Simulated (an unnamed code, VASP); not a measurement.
# Cross-check of TaTi (Ti-Ta-Ta-Ti stack, (111) layers) between VASP and the unnamed code

Wanted: the spread between two codes on one cell, functional and k mesh. Of the first pair: The structure shown is the start of the unnamed-code relaxation below; VASP solves that cell, so the two are compared at the walk's first step.

Program: the unnamed code. Level of theory: plane waves, with VASP 6.6.1 beside it; PBEsol. Results are calculated unless marked as measured.

## Step 1: The starting structure

The cell holds 4 atoms: 2 Ti and 2 Ta. Its edges and angles: a = 2.949 Å, b = 2.949 Å, c = 38.246 Å, α = 90.0°, β = 90.0°, γ = 120.0°. It derives from TaTi. Vacuum lies along c. The height across the vacuum is the one that the program set for its solve, not the one typed.

## Step 2: unnamed code: relaxation, PBEsol

The unnamed code runs on its PAW soft_1 files.

The two programs are compared at the cell with which this relaxation starts, whose forces are those of its first step.

input.yaml reads:

```yaml
crystal:
  lattice:
    - [2.94887, 0.0, 0.0]
    - [-1.47444, 2.5538, 0.0]
    - [0.0, 0.0, 18.22324]
  atoms:
    - { symbol: Ti, position: [0.0, 0.0, 0.30181244] }
    - { symbol: Ta, position: [0.33333333, 0.66666667, 0.43393748] }
    - { symbol: Ta, position: [0.66666667, 0.33333333, 0.56606252] }
    - { symbol: Ti, position: [0.0, 0.0, 0.69818756] }
  periodic: [true, true, false]
kpoints:
  mp_grid: { grid: [9, 9, 1] }
hamiltonian:
  xc: pbesol
  pseudopotentials: { kind: paw, paw: { folder: soft_1 }, xc_functional: pbe }
scf:
  occupations: { method: gaussian, width: 0.1 }
output:
  forces: true
  stress: true
  eigenvalues: true
relax:
  adjacent_minimum: "off"
  f_tol: 0.05
  max_steps: 80
  cell: { stress_2d_tol: 0.02 }
```

Started as:

```
$ dft run input.yaml --threads 4 --pin off --max-ram 12288MiB --backend cpu --events-out ev --progress --plain --runs-dir out
```

Some long numbers in the logs are rounded to 6 decimals here.

Log:

```text
Warning: crystal.periodic: the lattice vector that does not repeat stood 0.000° off the slab's normal, 18.223 Å along it as the deck builds it. The run solves the slab on a vector along the normal, 38.246 Å long, with every atom where it was (on the deck's vector they left 11.00 Å outside them, and the widest stretch free of ions among them is 2.41 Å). A fractional position that the run reports is one of the run's ce [...]
The last accepted step is kept in <dir> (removed where the run ends without a failure and the disk answers)
crystal.periodic: the lattice vector that does not repeat stood 0.000° off the slab's normal, 18.223 Å along it as the deck builds it. The run solves the slab on a vector along the normal, 38.246 Å long, with every atom where it was (on the deck's vector they left 11.00 Å outside them, and the widest stretch free of ions among them is 2.41 Å). A fractional position that the run reports is one of the run's cell, which [...]
Engine: dft, aarch64-unknown-linux-gnu
Pseudopotentials: kind: paw
Pseudopotential: Ti, paw, valence charge 12, recommended cutoff 420 eV (normal), soft_1/Ti.paw
Pseudopotential: Ta, paw, valence charge 13, recommended cutoff 420 eV (normal), soft_1/Ta.paw
Functional definition: PBEsol
  exchange = pbesol_x
  correlation = pbesol_c
Crystal: 4 atoms, lattice volume = 288.028 Å³
Basis set: ecut = 420 eV, 5563 PW (Γ), exchange–correlation on 40×40×512 points (8 copies of the dense FFT grid, shifted against one another)
Bands: 30, of which v1, the nominal top of the filled ones, is band 25 counted from 1 (24 counted from 0)
Symmetry: 12 space group operations
Space group: P-3m1 (ITA 164), of the structure as read, at distance tolerance 6.6e-5 Å
k-points: 12 of 81
Non-local potential: Ti, projectors of the file, l = 0: 3, l = 1: 2, l = 2: 3, l = 3: 1
Non-local potential: Ta, projectors of the file, l = 0: 3, l = 1: 2, l = 2: 2, l = 3: 1
PAW form: soft (Blöchl's): semilocal exchange-correlation on the pseudo side does not see the compensation charge
PAW frozen core: Ti, regenerated for the run's functional, and the local potential with it (the file was generated under x = pbe(κ = 0.804, μ = 0.219515), c = pbe(β = 0.066725))
PAW frozen core: Ta, regenerated for the run's functional, and the local potential with it (the file was generated under x = pbe(κ = 0.804, μ = 0.219515), c = pbe(β = 0.066725))
PAW one-centre angular grid: Ti, 590 points (default); XC on 64 Gauss nodes
PAW one-centre angular grid: Ta, 590 points (default); XC on 64 Gauss nodes
Initial density: superposition of atomic densities (neutral atoms: chi_scale 0, normalization atom)
Initial wavefunctions: pseudopotential atomic-orbital guess
Functional: x = pbesol(κ = 0.804, μ = 0.123457), c = pbesol(β = 0.046)
[...]
SCF iter   6: F=—  HF=-24560.061413 eV  |F-HF|=—  |Δ(HF+E_count)|=   5.19e-8  Δρ=1.24e-6  dr2=8.99e-9  ethr=1.02e-10  ⟨swp⟩=4.3  Hψ=839  notcnv=0
SCF iter   7: F=—  HF=-24560.061413 eV  |F-HF|=—  |Δ(HF+E_count)|=   1.10e-8  Δρ=3.62e-7  dr2=4.77e-10  ethr=1.80e-11  ⟨swp⟩=3.4  Hψ=661  notcnv=0
SCF iter   8: F=—  HF=-24560.061413 eV  |F-HF|=—  |Δ(HF+E_count)|=   2.48e-9  Δρ=1.04e-7  dr2=3.68e-11  ethr=1.00e-12  ⟨swp⟩=4.5  Hψ=907  notcnv=0
SCF iter   9: F=—  HF=-24560.061413 eV  |F-HF|=—  |Δ(HF+E_count)|=  6.88e-10  Δρ=2.50e-8  dr2=2.33e-12  ethr=1.00e-12  ⟨swp⟩=1.9  Hψ=420  notcnv=0
SCF iter  10: F=-24560.061413 eV  HF=-24560.061413 eV  |F-HF|=2.51e-10  |Δ(HF+E_count)|=  2.07e-10  Δρ=6.75e-9  dr2=3.25e-13  ethr=1.00e-12  ⟨swp⟩=15.0  Hψ=2775  notcnv=0
SCF 9 converged in 10 iterations: F = -24560.061413 eV  dr2 = 3.25e-13
relax step   9: F+E_penalty+E_count = -24560.06141292 eV  Δ(F+E_penalty+E_count) = -1.613e-4 eV  max|allowed force component| = 6.162e-3 eV/Å  Δτ_max = 0.0027 Å  P = -0.093 N/m  Ω = 284.886 Å³  energy of the carried Pulay correction = +1.280e-4 eV  fix = [c, alpha, beta]  reactions: c -0.000 N/m  (10 SCF iters, accepted)
[...]
relax step  10: F+E_penalty+E_count = -24560.06152294 eV  Δ(F+E_penalty+E_count) = -1.100e-4 eV  max|allowed force component| = 2.323e-4 eV/Å  Δτ_max = 0.0063 Å  P = -0.005 N/m  Ω = 284.388 Å³  energy of the carried Pulay correction = +1.484e-4 eV  fix = [c, alpha, beta]  reactions: c -0.000 N/m  (7 SCF iters, dr2 threshold 7.28e-9 eV, accepted)
[...]
relax step  11: F+E_penalty+E_count = -24560.06135812 eV  Δ(F+E_penalty+E_count) = +1.648e-4 eV  max|allowed force component| = 2.478e-4 eV/Å  Δτ_max = 0.0000 Å  P = -0.003 N/m  Ω = 284.388 Å³  fix = [c, alpha, beta]  reactions: c -0.000 N/m  stress off target by 3.11e-3 N/m on what of the cell is left free  SCF on the basis re-selected at this cell (its energy is not comparable with the rows above)  (8 SCF iters)
basis re-selected at this cell: Δ(F+E_penalty+E_count) = +1.648e-4 eV, ΔP = +0.002 N/m vs the last step (what re-selecting the basis moved, of the pressure what is left beyond the Pulay correction that the steps carried, after the strain that the cell walked since its last selection, with what the two solves' SCF thresholds leave and, on support functions, any second-order correction that the steps lacked; it is no m [...]
SCF converged after 8 iterations
Free energy (F): -24560.061358 eV
Harris-Foulkes:  -24560.061358 eV  (|F-HF|=2.33e-10)
Internal energy: -24560.023808 eV  (E = F + TS)
E sigma→0 (E₀):  -24560.042583 eV
Entropy (-TS):   -0.037550 eV (-9.388 meV/atom)
Fermi energy:    -4.384758 eV
--- Per-component energies (eV) ---
  E_band       = -1557.209380
  E_kinetic    = 1349.526625
  E_local      = -203088.962066  (includes V_loc(G=0)·N_el)
  E_nonlocal   = 107.785101
  E_hartree    = 100693.631836
  E_xc         = -866.283545
  E_vxc        = -754.411718  (∫ρ·V_xc dr)
  E_paw        = -18397.858980  (= ΣΔE_a)
  E_vpaw       = -558.411063  (= ΣTr[D̂ρ^β])
  E_aug_tail   = 0.000031  (compensation charges beyond the density's cutoff)
  E_ewald      = 95641.430996
  E_core_change = 0.706195  (= ΣΔE_core)
  E_smearing   = -0.037550  (= −TS)
  E_closure    = -0.000000  (closes the sum)
  Σ components = -24560.061358   (vs F -24560.061358, Δ=0.00e0)
--- Forces (eV/Å), atoms counted from 1 ---
  atom   1  Ti     0.00000000    -0.00000000    -0.00024784
  atom   2  Ta    -0.00000000     0.00000000     0.00012380
  atom   3  Ta    -0.00000000    -0.00000000    -0.00012380
  atom   4  Ti    -0.00000000     0.00000000     0.00024784
  max |Σ_I F_I| component: 1.85e-17 eV/Å
--- 2D stress c σ (N/m, compression-positive) ---
       -0.003112       0.000000       0.000000
        0.000000      -0.003112      -0.000000
        0.000000      -0.000000      -0.000000
  P = ½ c Tr σ = -0.0031 N/m
--- Band table (eV; the first three rows and the last of 12) ---
  k-point 0: bands = [... 21 lower, -4.5406, -4.1701, -4.1701, -4.1296, -4.1005, -3.9705, -3.9705, -3.7116, ... 1 higher]
  k-point 1: bands = [... 21 lower, -4.8141, -4.7654, -4.5709, -3.9959, -3.9631, -3.8239, -3.7796, -3.7617, ... 1 higher]
  k-point 2: bands = [... 21 lower, -5.5809, -5.4044, -4.8969, -4.4587, -4.3090, -3.9492, -3.5966, -3.5227, ... 1 higher]
  k-point 11: bands = [... 21 lower, -5.9766, -5.7596, -4.8206, -4.8206, -4.3228, -4.3228, -4.1932, -4.1932, ... 1 higher]
--- Relaxed structure (10 steps of the walk, 8 accepted, 1 SCFs on fresh bases) ---
  F+E_penalty+E_count = -24560.06135812 eV   max|allowed force component| = 2.478e-4 eV/Å   (the final SCF, on the basis selected at the relaxed cell)
  cell:  # Å, volume = 284.3884 Å³
    - [2.930184, 2.868456790485056e-6, 0]
    - [-1.465094, 2.537612, 0]
    - [0, 0, 38.246478]
  atoms:
    - { symbol: Ti, position: [2.010793441554419e-18, 2.0107957145077106e-18, 0.147993] }
    - { symbol: Ta, position: [0.333333, 0.666667, 0.206553] }
    - { symbol: Ta, position: [0.666667, 0.333333, 0.269915] }
    - { symbol: Ti, position: [-2.0107934415544186e-18, -2.0107957145077102e-18, 0.328475] }
```

Elapsed: 32 s, on 4 threads of Arm Neoverse V1, shared host; peak memory 0.67 GiB.

In the SCF lines HF is the Harris–Foulkes energy and dr2 the Hartree energy of the density residual, in eV; the loop may stop once dr2 is under the threshold and the program's other checks hold. Hψ counts applications of the Hamiltonian.

## Step 3: VASP: single point, PBEsol, start cell, pair 1

The same cell, functional, mesh and smearing now go to VASP, with its own data sets.

Lines of VASP's logs that name or quote its potential files are left out.

INCAR reads:

```
SYSTEM = TaTi
PREC = Accurate
ENCUT = 400
EDIFF = 1E-06
NELM = 120
ISMEAR = 0
SIGMA = 0.1
LREAL = .FALSE.
ALGO = Normal
GGA = PS
NBANDS = 29
LASPH = .TRUE.
LORBIT = 11
LWAVE = .FALSE.
LCHARG = .FALSE.
ISIF = 2
LDIPOL = .TRUE.
IDIPOL = 3
DIPOL = 0.5 0.5 0.238
LVHAR = .TRUE.
GGA_COMPAT = .FALSE.
NELMDL = -8
KPAR = 2
```

POSCAR reads:

```
TaTi
1.0
    2.9488720000      0.0000030000      0.0000000000
   -1.4744390000      2.5537970000      0.0000000000
    0.0000000000      0.0000000000     38.2464780000
Ti Ta
2 2
Direct
    0.0000000000      0.0000000000      0.1438041171
    0.0000000000      0.0000000000      0.3326643306
    0.3333332681      0.6666665361      0.2067575216
    0.6666665361      0.3333330723      0.2697109261
```

KPOINTS reads:

```
Automatic mesh
0
Gamma
9 9 1
0 0 0
```

Potentials, in the order of the species: Ti_sv and Ta_pv (PBE family, release 64).

Started as:

```
$ mpirun -np 2 vasp_std
```

Log:

```text
[banner, memory and clock lines left out]
running    2 mpi-ranks, on    1 nodes
 distrk:  each k-point on    1 cores,    2 groups
 distr:  one band on    1 cores,    1 groups

 POSCAR found type information on POSCAR TiTa
 POSCAR found :  2 types and       4 ions
|                                                                             |
|               ----> ADVICE to this user running VASP <----                  |
|                                                                             |
|     You enforced a specific xc type in the INCAR file but a different       |
|     [... a line on the potential file left out ...]
|     I HOPE YOU KNOW WHAT YOU ARE DOING!                                     |
|                                                                             |

 LDA part: xc-table for (Slater+PW92), standard interpolation
 POSCAR, INCAR and KPOINTS ok, starting setup
 FFT: planning ... GRIDC
 FFT: planning ... GRID_SOFT
 FFT: planning ... GRID
 WAVECAR not read
 entering main loop
       N       E                     dE             d eps       ncg     rms          rms(c)
DAV:   1     0.354040519057E+03    0.35404E+03   -0.23265E+04   928   0.115E+03
DAV:   2    -0.197113843441E+01   -0.35601E+03   -0.34683E+03   809   0.367E+02
DAV:   3    -0.404090661735E+02   -0.38438E+02   -0.36898E+02  1182   0.991E+01
DAV:   4    -0.450278359432E+02   -0.46188E+01   -0.45309E+01  1048   0.272E+01
DAV:   5    -0.454854848976E+02   -0.45765E+00   -0.45103E+00   995   0.679E+00
DAV:   6    -0.454968629255E+02   -0.11378E-01   -0.11039E-01  1048   0.128E+00
DAV:   7    -0.454975358817E+02   -0.67296E-03   -0.66614E-03  1027   0.192E-01
DAV:   8    -0.454975698602E+02   -0.33979E-04   -0.33925E-04  1064   0.322E-02    0.236E+01
DAV:   9    -0.752797499907E+02   -0.29782E+02   -0.33184E+02  1246   0.638E+01    0.344E+01
DAV:  10    -0.423331197412E+02    0.32947E+02   -0.27317E+02  1187   0.577E+01    0.174E+01
DAV:  11    -0.393956384815E+02    0.29375E+01   -0.60382E+01   955   0.268E+01    0.604E+00
DAV:  12    -0.394224405514E+02   -0.26802E-01   -0.45950E+00  1035   0.969E+00    0.431E+00
DAV:  13    -0.391667299200E+02    0.25571E+00   -0.17783E+00  1118   0.551E+00    0.238E+00
DAV:  14    -0.391164035813E+02    0.50326E-01   -0.13534E-01   990   0.182E+00    0.187E+00
[...]
DAV:  23    -0.390804051847E+02   -0.59772E-04   -0.11757E-05   737   0.168E-02    0.589E-03
DAV:  24    -0.390804349687E+02   -0.29784E-04   -0.29889E-06   603   0.115E-02    0.198E-03
DAV:  25    -0.390804865181E+02   -0.51549E-04   -0.68266E-06   678   0.117E-02    0.510E-03
DAV:  26    -0.390804930362E+02   -0.65180E-05   -0.12000E-06   526   0.701E-03    0.250E-03
DAV:  27    -0.390804944235E+02   -0.13873E-05   -0.22042E-07   468   0.287E-03    0.162E-03
DAV:  28    -0.390804999089E+02   -0.54854E-05   -0.47303E-07   477   0.460E-03    0.442E-04
DAV:  29    -0.390805013522E+02   -0.14433E-05   -0.15387E-07   453   0.187E-03    0.652E-04
DAV:  30    -0.390805016092E+02   -0.25695E-06   -0.68953E-08   453   0.121E-03
   1 F= -.39080502E+02 E0= -.39057843E+02  d E =-.453165E-01
```

Parts of OUTCAR (step 3):

```text
ion  position               nearest neighbor table
   1  0.000  0.000  0.144-   3 2.95   3 2.95   3 2.95
   2  0.000  0.000  0.333-   4 2.95   4 2.95   4 2.95
   3  0.333  0.667  0.207-   1 2.95   4 2.95   1 2.95   4 2.95   4 2.95   1 2.95
   4  0.667  0.333  0.270-   2 2.95   2 2.95   3 2.95   3 2.95   3 2.95   2 2.95

  LATTYP: Found a hexagonal cell.
 ALAT       =     2.9488720000
 C/A-ratio  =    12.9698671221

 Subroutine GETGRP returns: Found 12 space group operations
 (whereof  6 operations were pure point group operations)

The static configuration has the point symmetry C_3v.
 The point group associated with its full space group is D_3d.

 Found     12 irreducible k-points:

   k-points           NKPTS =     12   k-points in BZ     NKDIM =     12   number of bands    NBANDS=     29

   dimension x,y,z NGX =    20 NGY =   20 NGZ =  250
   dimension x,y,z NGXF=    40 NGYF=   40 NGZF=  500

   ENCUT  =  400.0 eV  29.40 Ry    5.42 a.u.   4.81  4.81 62.37*2*pi/ulx,y,z

   NELECT =      46.0000    total number of electrons

 k-points in reciprocal lattice and weights: Automatic mesh
   0.00000000  0.00000000  0.00000000       0.012
   0.11111111 -0.00000000  0.00000000       0.074
   0.22222222 -0.00000000  0.00000000       0.074
   0.33333333 -0.00000000  0.00000000       0.074
   0.44444444 -0.00000000  0.00000000       0.074
   0.11111111  0.11111111  0.00000000       0.074
   0.22222222  0.11111111  0.00000000       0.148
   0.33333333  0.11111111  0.00000000       0.148
   0.44444444  0.11111111  0.00000000       0.074
   0.22222222  0.22222222  0.00000000       0.074
   0.33333333  0.22222222  0.00000000       0.148
   0.33333333  0.33333333  0.00000000       0.025

 dipolmoment           0.000000      0.000000      0.000000 electrons x Angstroem

 average (electrostatic) potential at core
       1 -82.2709       2 -82.2709       3 -43.6580       4 -43.6580

 E-fermi :  -1.5228

 k-point     1 :       0.0000    0.0000    0.0000
  band No.  band energies     occupation
    ...
     17      -5.5301      2.00000
     18      -5.5261      2.00000
     19      -1.9650      2.00000
     20      -1.7357      1.99739
     21      -1.5789      1.57245
     22      -1.3061      0.00217
     23      -1.1670      0.00000
     24      -1.1670      0.00000
     25      -1.0751      0.00000
     26      -0.9260      0.00000
    ...

 k-point     2 :       0.1111   -0.0000    0.0000
  band No.  band energies     occupation
    ...
     18      -5.1711      2.00000
     19      -2.1969      2.00000
     20      -2.0255      2.00000
     21      -1.8316      1.99999
     22      -1.6813      1.97498
     23      -1.2005      0.00001
     24      -1.1493      0.00000
     25      -1.0050      0.00000
     26      -0.9495      0.00000
     27      -0.8116      0.00000
    ...

 k-point     3 :       0.2222   -0.0000    0.0000
  band No.  band energies     occupation
    ...
     19      -2.9941      2.00000
     20      -2.5656      2.00000
     21      -2.3881      2.00000
     22      -2.0135      2.00000
     23      -1.5290      1.06944
     24      -1.4707      0.46083
     25      -1.1807      0.00000
     26      -0.8958      0.00000
     27      -0.4241      0.00000
     28      -0.2996      0.00000
    ...

  Total       -3.5779313     -3.5779325     -3.2285453      0.0000006      0.0000000     -0.0000000
  in kB      -19.9025434    -19.9025502    -17.9590544      0.0000031      0.0000000     -0.0000000
  external PRESSURE =     -19.2547160 kB  Pullay stress =       0.0000000 kB

  energy-cutoff  :      400.00
  volume of cell :      288.03
      direct lattice vectors                 reciprocal lattice vectors
     2.948872000  0.000003000  0.000000000     0.339112519  0.195787184  0.000000000
    -1.474439000  2.553797000  0.000000000    -0.000000398  0.391573572  0.000000000
     0.000000000  0.000000000 38.246478000     0.000000000  0.000000000  0.026146198

 POSITION                                       TOTAL-FORCE (eV/Angst)
 -----------------------------------------------------------------------------------
      0.00000      0.00000      5.50000         0.000000      0.000000      0.671257
      0.00000      0.00000     12.72324         0.000000      0.000000     -0.671257
     -0.00000      1.70253      7.90775        -0.000000      0.000000     -0.754151
      1.47443      0.85127     10.31549        -0.000000     -0.000000      0.754151
 -----------------------------------------------------------------------------------
    total drift:                               -0.000000      0.000249     -0.000047

  FREE ENERGIE OF THE ION-ELECTRON SYSTEM (eV)
  ---------------------------------------------------
  free  energy   TOTEN  =       -39.0805016092 eV

  energy  without entropy=      -39.0351851178  energy(sigma->0) =      -39.05784336

 vacuum level on the upper side and lower side of the slab         2.917         2.917

 total charge
# of ion       s       p       d       tot
------------------------------------------
    1        2.240   6.070   1.881  10.191
    2        2.240   6.070   1.881  10.191
    3        0.381   6.178   2.304   8.863
    4        0.381   6.178   2.304   8.863
--------------------------------------------------
tot          5.242  24.495   8.370  38.108

[... 3 further parts left out ...]
```

The run ends at a pressure of -1.93 GPa, with forces up to 0.75 eV/Å.

## Step 4: Comparison

Known differences besides the potentials themselves: the unnamed code cuts the interaction across the vacuum, VASP repeats the sheet with a dipole correction (LDIPOL); the data sets hold 50 valence electrons in the unnamed code (on its PAW soft_1 files) and 46 in VASP; the cutoff is 420 eV in the unnamed code and 400 eV in VASP; the unnamed code makes its cores anew for this functional, VASP keeps those of its PBE data sets. Total energies have different zeros and are not compared.

Forces (eV/Å; atoms numbered as in POSCAR):

| atom | unnamed code x, y, z | VASP x, y, z |
| --- | --- | --- |
| Ti1 | 0.000, 0.000, 0.674 | 0.000, 0.000, 0.671 |
| Ti2 | 0.000, 0.000, -0.674 | 0.000, 0.000, -0.671 |
| Ta3 | 0.000, 0.000, -0.751 | 0.000, 0.000, -0.754 |
| Ta4 | 0.000, 0.000, 0.751 | 0.000, 0.000, 0.754 |

The forces differ by 1.9 meV/Å r.m.s., which is 0.5 % of the r.m.s. force of 0.412 eV/Å (both taken over all components). Where the cell holds vacuum, a pressure given here is an average over it and none of the material.

## Step 5: unnamed code: relaxation, PBEsol

This run makes the geometry at which the two programs are then compared.

The structure compared here is the end of the unnamed-code relaxation.

This is the run of step 2 again, met here at its other cell.

(Part 1 of 2 ends here.)

[Lines on the potential files, build, host, timing and source positions are cut from VASP's logs without a mark.]

[Logs are printed without paths, hosts, clocks, repeated set-up lines and the standing remarks that a program may print on its own settings, such as how far it seeks lower states.]

[Hosts, paths, dates, database ids (printed as entryN), source tags and the programs' standing remarks are cut or masked in the printed files.]
